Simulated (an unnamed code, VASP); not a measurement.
# WS2 (Tungstenite) in two plane-wave programs, part 2 of 2

Wanted: the spread between two codes on one cell, functional and k mesh. The cell is taken from a series of runs on this material, whose earlier steps may have relaxed, scaled, displaced or heated it; both programs get it as it stands.

VASP 6.6.1 and the unnamed code.

So far: Starting point; VASP: G0W0 gap, HSE06 form with 40 % exact exchange, screening 0.2078 1/A.

## (3) the unnamed code: G0W0 gap, HSE06 form with 40 % exact exchange, screening 0.2078 1/A

Level of this step: the unnamed code beside VASP: G0W0 on Kohn-Sham DFT, plane waves, HSE06 form with 40 % exact exchange, screening 0.2078 1/A (unnamed code).

The unnamed code runs on its default PAW (the set named soft_2) files.

The same cell, functional and mesh now go to the unnamed code, which takes its cutoff from its data sets.

Input file input.yaml:

```yaml
crystal:
  lattice:
    - [3.18, 0.0, 0.0]
    - [-1.59, 2.753960784, 0.0]
    - [0.0, 0.0, 12.5]
  atoms:
    - { symbol: W, position: [0.3333333333, 0.6666666667, 0.25] }
    - { symbol: W, position: [0.6666666667, 0.3333333333, 0.75] }
    - { symbol: S, position: [0.3333333333, 0.6666666667, 0.625] }
    - { symbol: S, position: [0.6666666667, 0.3333333333, 0.125] }
    - { symbol: S, position: [0.3333333333, 0.6666666667, 0.875] }
    - { symbol: S, position: [0.6666666667, 0.3333333333, 0.375] }
kpoints:
  mp_grid: { grid: [6, 6, 2] }
hamiltonian:
  xc:
    exchange: pbe
    correlation: pbe
    exx: { coeff: 0.4, omega: 0.2078 }
scf:
  occupations: { method: fixed }
gw:
  n_empty_bands: 456
  ecut_chi: 150.0
  qp_bands: [v2, c2]
  qp_kpoints: band_edges
  screening: { model: contour_deformation }
```

The run is started by

```bash
$ dft run input.yaml --threads 3 --pin off --max-ram 64512MiB --backend cuda --devices 1 --max-vram 24GiB --events-out ev --progress --plain --runs-dir out
```

Numbers of over 12 decimals in the logs are rounded to 6 here.

What it wrote:

```text
GPUs: using 1 of 1 available (devices: 1).
Engine: dft, x86_64-unknown-linux-gnu
Pseudopotentials: kind: paw
Pseudopotential: W, paw, valence charge 14, recommended cutoff 420 eV (normal), W.paw
Pseudopotential: S, paw, valence charge 6, recommended cutoff 420 eV (normal), S.paw
Functional definition: unnamed
  parameter a_1 = 0.4
  parameter omega_1 = 0.2078/angstrom
  exchange = pbe_x + (-a_1)*pbe_x_sr(omega_1) + a_1*exact_x_sr(omega_1)
  correlation = pbe_c
davidson cushion auto → on  (no smearing: the cushion is to keep the highest requested band from converging to the state above it; pin scf.eigensolver.cushion to override)
device memory: the entry about to start is reckoned to put 1.1 GiB on a device that reports 66.2 GiB free (of which the cap on the GPU budget leaves the run 24.0 GiB)
GPU FFT provider: cuFFT
GPU libraries: cuBLAS 13.8.2, cuFFT 12.4.0, cuSOLVER 12.3.4
Crystal: 6 atoms, lattice volume = 109.470 Å³
Basis set: ecut = 420 eV, 2129 PW (Γ)
Bands: 32, of which v1, the nominal top of the filled ones, is band 26 counted from 1 (25 counted from 0)
Symmetry: 24 space group operations
Space group: P63/mmc (ITA 194), of the structure as read, at distance tolerance 4.8e-5 Å
k-points: 14 of 72
Non-local potential: W, projectors of the file, l = 0: 3, l = 1: 2, l = 2: 2, l = 3: 1
Non-local potential: S, projectors of the file, l = 0: 2, l = 1: 2, l = 2: 2
PAW form: soft (Blöchl's): semilocal exchange-correlation on the pseudo side does not see the compensation charge
PAW frozen core: W, regenerated for the run's functional, and the local potential with it (the file was generated under x = pbe(κ = 0.804, μ = 0.219515), c = pbe(β = 0.066725))
PAW frozen core: S, regenerated for the run's functional, and the local potential with it (the file was generated under x = pbe(κ = 0.804, μ = 0.219515), c = pbe(β = 0.066725))
PAW one-centre angular grid: W, 590 points (default); XC on 64 Gauss nodes
PAW one-centre angular grid: S, 110 points (default); XC on 64 Gauss nodes
Initial density: superposition of atomic densities (neutral atoms: chi_scale 0, normalization atom), corrected by the library's trained network
Initial wavefunctions: pseudopotential atomic-orbital guess
GPU buffer pool allocated for 51840 grid points (all kernels)
GPU transforms: local potential and band sums: pruned to the plane-wave sphere, on 24×24×90
Functional: x = pbe(κ = 0.804, μ = 0.219515), c = pbe(β = 0.066725), warm-up for x = pbe(κ = 0.804, μ = 0.219515) + 0.4 (exact − pbe) at short range (hse, ω = 0.2078 Å⁻¹), c = pbe(β = 0.066725)
SCF iter   1: F=—  HF=-24382.794124 eV  |F-HF|=—  |Δ(HF+E_count)|=         —  Δρ=7.18e-3  dr2=4.97e-2  ethr=1.77e-3  ⟨swp⟩=6.5  Hψ=1974  notcnv=0
preconditioner: auto → none  [insulator: Δε(μ)=1.023 eV  Ē_g=8.462 eV  n_scr=26 (ndim 8)  ℏωp=21.3 eV  f_vac=0.025]
SCF iter   2: F=—  HF=-24382.807760 eV  |F-HF|=—  |Δ(HF+E_count)|=   1.36e-2  Δρ=5.90e-3  dr2=1.11e-1  ethr=9.57e-5  ⟨swp⟩=4.0  Hψ=1420  notcnv=0
SCF iter   3: F=—  HF=-24382.793258 eV  |F-HF|=—  |Δ(HF+E_count)|=   1.45e-2  Δρ=2.55e-3  dr2=1.16e-2  ethr=9.57e-5  ⟨swp⟩=3.7  Hψ=1197  notcnv=0
iter 4 solved again at ethr=1.16e-6 eV; its pass at ethr=2.23e-5 eV (dr2=6.01e-4 eV) is discarded
SCF iter   4: F=—  HF=-24382.793486 eV  |F-HF|=—  |Δ(HF+E_count)|=   2.29e-4  Δρ=9.52e-4  dr2=5.58e-4  ethr=1.16e-6  ⟨swp⟩=3.0  Hψ=2115  notcnv=0
SCF iter   5: F=-24382.793979 eV  HF=-24382.793954 eV  |F-HF|=2.45e-5  |Δ(HF+E_count)|=   4.68e-4  Δρ=1.83e-4  dr2=1.10e-5  ethr=1.07e-6  ⟨swp⟩=3.2  Hψ=1162  notcnv=0  defer=1
SCF 1 stopped early in 5 iterations: F = -24382.793979 eV  dr2 = 1.10e-5
  greatest PAW one-centre occupation: 0.999 electrons in one spin orbital (limit 2), on the W atom at site 1 (counted from 0), in its partial waves of l = 0
device memory: the entry about to start is reckoned to put 1.5 GiB (of the 1.5 GiB reckoned in all, the device holds 0.1 GiB already) on a device that reports 66.1 GiB free (of which the cap on the GPU budget leaves the run 23.9 GiB)
GPU FFT provider: cuFFT
GPU libraries: cuBLAS 13.8.2, cuFFT 12.4.0, cuSOLVER 12.3.4
Initial density: handed on by an earlier stage of this run
Initial wavefunctions: those handed on with the density
GPU buffer pool allocated for 51840 grid points (all kernels)
GPU transforms: local potential and band sums: pruned to the plane-wave sphere, on 24×24×90
Functional: x = pbe(κ = 0.804, μ = 0.219515) + 0.4 (exact − pbe) at short range (hse, ω = 0.2078 Å⁻¹), c = pbe(β = 0.066725)
[...]
iter 2 solved again at ethr=1.12e-9 eV; its pass at ethr=2.20e-8 eV (dr2=5.82e-7 eV) is discarded
SCF iter   2: F=—  HF=-24389.465607 eV  |F-HF|=—  |Δ(HF+E_count)|=   4.71e-6  Δρ=4.09e-5  dr2=3.35e-6  ethr=1.12e-9  ⟨swp⟩=2.2  Hψ=2373  notcnv=0
SCF iter   3: F=—  HF=-24389.465624 eV  |F-HF|=—  |Δ(HF+E_count)|=   1.79e-5  Δρ=3.15e-5  dr2=8.39e-7  ethr=1.11e-9  ⟨swp⟩=4.4  Hψ=1666  notcnv=0
SCF iter   4: F=—  HF=-24389.465624 eV  |F-HF|=—  |Δ(HF+E_count)|=   2.82e-7  Δρ=2.99e-6  dr2=4.84e-7  ethr=1.11e-9  ⟨swp⟩=3.0  Hψ=1232  notcnv=0
SCF iter   5: F=—  HF=-24389.465626 eV  |F-HF|=—  |Δ(HF+E_count)|=   2.19e-6  Δρ=1.20e-5  dr2=1.82e-7  ethr=6.47e-12  ⟨swp⟩=5.8  Hψ=1979  notcnv=0
[...]
Exchange-term sweep: 12 of 14 (spin, k) points
Exchange-term sweep: 13 of 14 (spin, k) points
Exchange-term sweep: 14 of 14 (spin, k) points
G₀W₀ screening: q 1/14
[... further progress lines ...]
hybrid SCF converged: 2 outer / 13 inner (+5 warm-up), last move |dexx| = 3.04e-5 eV, tail = 2.90e-7 eV
Stability not checked: this state was not tested for a lower state beside it, because the functional holds exact exchange (a hybrid, or Hartree-Fock), whose exchange loop this test does not read (fock_operator; see scf.lower_state_search)
Free energy (F): -24389.465628 eV
Frozen-core exchange: fock
Harris-Foulkes:  -24389.465628 eV  (|F-HF|=6.91e-11)
Internal energy: -24389.465628 eV  (E = F + TS)
E sigma→0 (E₀):  -24389.465628 eV
Fermi energy:    10.721229 eV
--- Per-component energies (eV) ---
  E_band       = -538.286845
  E_kinetic    = 1324.830823
  E_local      = -3614.525843  (includes V_loc(G=0)·N_el)
  E_nonlocal   = 116.465487
  E_hartree    = 1433.996666
  E_xc         = -625.991636
  E_vxc        = -560.746842  (∫ρ·V_xc dr)
  E_exx        = -202.464819  (= α·E_x^exact, valence–valence)
  E_paw        = -19624.144811  (= ΣΔE_a)
  E_vpaw       = -267.373819  (= ΣTr[D̂ρ^β])
  E_aug_tail   = -0.000116  (compensation charges beyond the density's cutoff)
  E_ewald      = -3187.763116
  E_core_change = -9.868263  (= ΣΔE_core)
  E_smearing   = -0.000000  (= −TS)
  E_closure    = -0.000000  (closes the sum)
  Σ components = -24389.465628   (vs F -24389.465628, Δ=-3.64e-12)
--- Band table (eV; the first three rows and the last of 14) ---
  k-point 0: bands = [... 22 lower, 8.0495, 8.6462, 9.4840, 10.7212, 14.1149, 14.1149, 14.1236]
  k-point 1: bands = [... 22 lower, 8.0231, 8.0231, 10.3459, 10.3459, 14.1043, 14.1043, 14.1043]
  k-point 2: bands = [... 22 lower, 7.8656, 8.7485, 9.3425, 9.7829, 13.2700, 13.7286, 13.9560]
  k-point 13: bands = [... 22 lower, 6.9513, 6.9513, 10.0381, 10.0381, 12.6417, 12.6417, 14.5859]
  guard bands above this table: 3 of the run's 32 bands. The solve was not asked for them (output.publish_guard_bands: true or output.eigenvalues: true publishes all)
--- G₀W₀: contour deformation, 7 samples at zero and on the imaginary axis and 2 off it, 72 q-points, 456 empty bands' worth ---
  eigenvalues of the whole cell's RPA ε∞ on this k-mesh (on a slab, of 1 + 4πα/V) = 4.2574, 9.9324, 9.9324; static W/v taken at q = 0 is 0.104938
  bands read: the sum over 482 bands ends inside a degenerate multiplet in 1 slot, whose members it reads at an even weight; the widest, k=0: bands 482 to 483 (counted from 1) at 1/2 each
  gw.qp_kpoints: band_edges: 10 of 14 stored k-points solved, in 1 pass; an edge of the gap read off the rows below is read off those points alone
    valence top: of the k-points left out ik 6 came nearest to being solved in a further pass, in band 26 (counted from 1, as in the quasiparticle table): it holds the edge there only if its correction is more favourable than any solved in that band by at least 1.715 eV; those differ by 0.161 eV
    conduction bottom: of the k-points left out ik 4 came nearest to being solved in a further pass, in band 27 (counted from 1, as in the quasiparticle table): it holds the edge there only if its correction is more favourable than any solved in that band by at least 0.692 eV; those differ by 0.150 eV
    ik  band        ε_KS         Σx   Σc(E_QP)       V_xc       Z   E_QP_lin       E_QP  E_QP is
     0    25      9.4840   -18.2351     0.8237   -17.5109  0.7883     9.5834     9.5835  root
     0    26     10.7212   -19.4714     0.4598   -19.0684  0.7915    10.7779    10.7779  root
     0    27     14.1149   -13.4460    -4.2205   -17.5585  0.7925    14.0071    14.0069  root
     0    28     14.1149   -13.4460    -4.2205   -17.5585  0.7925    14.0071    14.0069  root
     1    25     10.3459   -19.1454     0.6502   -18.5716  0.7916    10.4222    10.4223  root
     1    26     10.3459   -19.1454     0.6502   -18.5716  0.7916    10.4222    10.4223  root
     1    27     14.1043   -13.4273    -4.1895   -17.5069  0.7916    13.9945    13.9943  root
     1    28     14.1043   -13.4273    -4.1895   -17.5069  0.7916    13.9945    13.9943  root
     2    25      9.3425   -18.8082     0.9207   -18.0388  0.7864     9.4936     9.4939  root
     2    26      9.7829   -19.1490     0.7777   -18.4929  0.7892     9.9044     9.9046  root
     2    27     13.2700   -12.8609    -3.8901   -16.6197  0.7942    13.1389    13.1387  root
     2    28     13.7286   -13.8065    -3.9618   -17.6637  0.7861    13.6242    13.6240  root
     3    25      9.6795   -19.1496     0.8623   -18.4214  0.7887     9.8135     9.8137  root
     3    26      9.6795   -19.1496     0.8623   -18.4214  0.7887     9.8135     9.8137  root
     3    27     13.5732   -13.2428    -3.9890   -17.1022  0.7910    13.4437    13.4435  root
     3    28     13.5732   -13.2428    -3.9890   -17.1022  0.7910    13.4437    13.4435  root
     8    25      8.9207   -19.3172     1.0566   -18.4544  0.7836     9.1141     9.1145  root
     8    26      8.9534   -19.3594     1.0390   -18.5226  0.7829     9.1551     9.1555  root
     8    27     12.6472   -12.6068    -3.7269   -16.2392  0.8002    12.5528    12.5527  root
     8    28     13.5076   -13.8402    -4.0900   -17.8256  0.7885    13.4031    13.4030  root
     9    25      8.9424   -19.3463     1.0466   -18.4969  0.7834     9.1391     9.1395  root
     9    26      8.9424   -19.3463     1.0466   -18.4969  0.7834     9.1391     9.1395  root
     9    27     13.0535   -13.1265    -3.8806   -16.9096  0.7962    12.9561    12.9560  root
     9    28     13.0535   -13.1265    -3.8806   -16.9096  0.7962    12.9561    12.9560  root
[...]
12    25      9.9522   -18.4981     0.3965   -18.1418  0.7944     9.9924     9.9925  root
    12    26     10.1371   -18.9066     0.3393   -18.6115  0.7940    10.1813    10.1813  root
    12    27     12.6415   -15.4888    -3.7149   -19.2222  0.7914    12.6600    12.6600  root
    12    28     12.6415   -15.4888    -3.7149   -19.2222  0.7914    12.6600    12.6600  root
    13    25     10.0381   -18.6714     0.3668   -18.3459  0.7943    10.0794    10.0795  root
    13    26     10.0381   -18.6714     0.3668   -18.3459  0.7943    10.0794    10.0795  root
    13    27     12.6417   -15.4933    -3.7149   -19.2268  0.7914    12.6603    12.6603  root
    13    28     12.6417   -15.4933    -3.7149   -19.2268  0.7914    12.6603    12.6603  root
```

Elapsed: 75 s, on 1 × NVIDIA H100 80GB HBM3 (shared by up to 3 runs) with 3 threads of AMD EPYC 7R13 (Zen 3), shared host; peak memory 2.3 GiB.

The column dr2 measures how far the density is from self-consistency, as an energy; F and HF (Harris–Foulkes) agree once it is small.

## (4) Comparison

Known differences besides the potentials themselves: exact exchange at q = 0 is treated differently, which shows on coarse meshes; VASP keeps PBE cores, the unnamed code makes them for the functional; fixed occupations in the unnamed code, narrow Gaussian smearing in VASP; the cutoff is 420 eV in the unnamed code and 340 eV in VASP; the unnamed code integrates over frequency by contour deformation, VASP on a grid of NOMEGA points; the unnamed code's G0W0 levels solve the quasiparticle equation, VASP's are linearised. Total energies have different zeros and are not compared.

Compared:

```csv
quantity,unnamed code,VASP,difference
G0W0 gap on the mesh (eV),1.77,1.75,+0.03
Kohn-Sham gap under it (eV),1.92,1.60,+0.32
```

VASP's log warns that its frequency grid doesn't suit quasiparticle energies on this mesh.

## (5) Results

```
difference in G0W0 gap on the mesh (G0W0 gap, HSE06 form with 40 % exact exchange, screening 0.2078 1/A) : 0.030 eV
```

**Reading.** The difference in G0W0 gap on the mesh is 0.030 eV (G0W0 gap, HSE06 form with 40 % exact exchange, screening 0.2078 1/A). Such differences can come from data sets, numerical settings and the points named under the comparisons, not from the functional's error against experiment.

## Correction: the share of exact exchange, and the frequency grid

The input and log of the run discussed here aren't shown above.

The two programs did not start from the same functional. The comparison was meant to have 40 % exact exchange, as the headings say and as the unnamed code was given, but the INCAR of VASP's G0W0 run has AEXX = 0.25. That is a valid input, so VASP had no reason to object, and the first comparison says nothing about the programs. The ground state, the empty bands and the GW step all have to be run again with the right share.

The frequency grid needs mending too. The log has this warning:

```text
 -----------------------------------------------------------------------------
|                                                                             |
|           W    W    AA    RRRRR   N    N  II  N    N   GGGG   !!!           |
|           W    W   A  A   R    R  NN   N  II  NN   N  G    G  !!!           |
|           W    W  A    A  R    R  N N  N  II  N N  N  G       !!!           |
|           W WW W  AAAAAA  RRRRR   N  N N  II  N  N N  G  GGG   !            |
|           WW  WW  A    A  R   R   N   NN  II  N   NN  G    G                |
|           W    W  A    A  R    R  N    N  II  N    N   GGGG   !!!           |
|                                                                             |
|     Automatic setting of frequency mesh for GW failed. Frequency mesh       |
|     properly not suitable for determining QP energies. Consider             |
|     increasing number of kpoints.                                           |
|                                                                             |
 -----------------------------------------------------------------------------
```

With NOMEGA = 64 and the range left to VASP, the grid reaches 246 eV, and near 10 eV its points lie 0.76 eV apart. Its first step, 0.86 eV, is too large beside a starting gap of 1.60 eV. The warning suggests more k points, but the grid itself can be refined on the same mesh. A coarse grid also brings a wide broadening, because the default CSHIFT goes as OMEGAMAX/NOMEGA, and that shifts the quasiparticle levels.

The cure is more frequencies, with the end of the grid's dense part (OMEGAMAX) set by hand. CSHIFT is fixed as well, or the broadening would change with every grid. After a fresh ground state and empty bands, the GW step runs with these changes:

```diff
-AEXX = 0.25
+AEXX = 0.4
-HFSCREEN = 0.2
+HFSCREEN = 0.2078
-NOMEGA = 64
+NOMEGA = 384
+MAXMEM = 1400
+OMEGAMAX = 30
+CSHIFT = 0.2
```

MAXMEM only caps each rank's memory. Started by `mpirun -np 8 vasp_std`, it gives these band edges in OUTCAR:

```text
 k-point   1 :       0.0000    0.0000    0.0000
  band No.  KS-energies  QP-energies   sigma(KS)   V_xc(KS)     V^pw_x(r,r')   Z            occupation Imag(sigma)
    ...
     26       6.8982       6.9946     -15.4801     -15.6015     -16.0115       0.7943       2.0000       0.0039
    ...
 k-point   5 :       0.1667    0.1667    0.0000
  band No.  KS-energies  QP-energies   sigma(KS)   V_xc(KS)     V^pw_x(r,r')   Z            occupation Imag(sigma)
    ...
     27       8.8334       8.7680     -13.3783     -13.2970      -9.6633       0.8037       0.0000      -0.0393
```

The series that tests it:

| run | NOMEGA | OMEGAMAX (eV) | CSHIFT (eV) | spacing near 10 eV (eV) | grid warning | gap (eV) |
| --- | --- | --- | --- | --- | --- | --- |
| first run | 64 | default | default | 0.76 | yes | 1.745 |
| with AEXX mended | 64 | default | default | 0.80 | yes | 1.861 |
| test | 192 | 30 | 0.4 | 0.30 | no | 1.785 |
| test | 192 | 30 | 0.2 | 0.30 | no | 1.778 |
| rerun | 384 | 30 | 0.2 | 0.15 | no | 1.773 |

Doubling the grid from 192 to 384 points moves the gap by 5 meV, and the warning is gone. Halving the broadening from 0.4 to 0.2 eV moves it by 7 meV. The rerun is thus converged in the frequency integration to about 0.02 eV. The first run was on 8 MPI ranks of Intel Xeon 6975P-C (Granite Rapids), shared host. The new runs used another build of VASP 6.6.1, on 8 MPI ranks of AMD EPYC (Zen 3) in a virtual machine, shared host.

The gap goes from 1.745 to 1.773 eV. Convergence in the bands, the response cutoff and the k mesh is a separate matter, which this test doesn't settle.

Beside the unnamed code, whose run is unchanged:

| quantity (eV) | unnamed code | VASP, first | VASP, rerun | difference, first | difference, rerun |
| --- | --- | --- | --- | --- | --- |
| G0W0 gap | 1.77 | 1.75 | 1.77 | +0.03 | 0.00 |
| starting gap | 1.92 | 1.60 | 1.92 | +0.32 | 0.00 |

The two programs' G0W0 gaps were 0.03 eV apart, and now agree to 0.01 eV. Most of the first difference came from VASP's set-up.

[Lines on the potential files, build, host, timing and source positions are cut from VASP's logs without a mark.]

[Logs are printed without paths, hosts, clocks, repeated set-up lines and the standing remarks that a program may print on its own settings, such as how far it seeks lower states.]

[Hosts, paths, dates, database ids (printed as entryN), source tags and the programs' standing remarks are cut or masked in the printed files.]

[VASP runs that did not converge can be left out without a line of their own.]
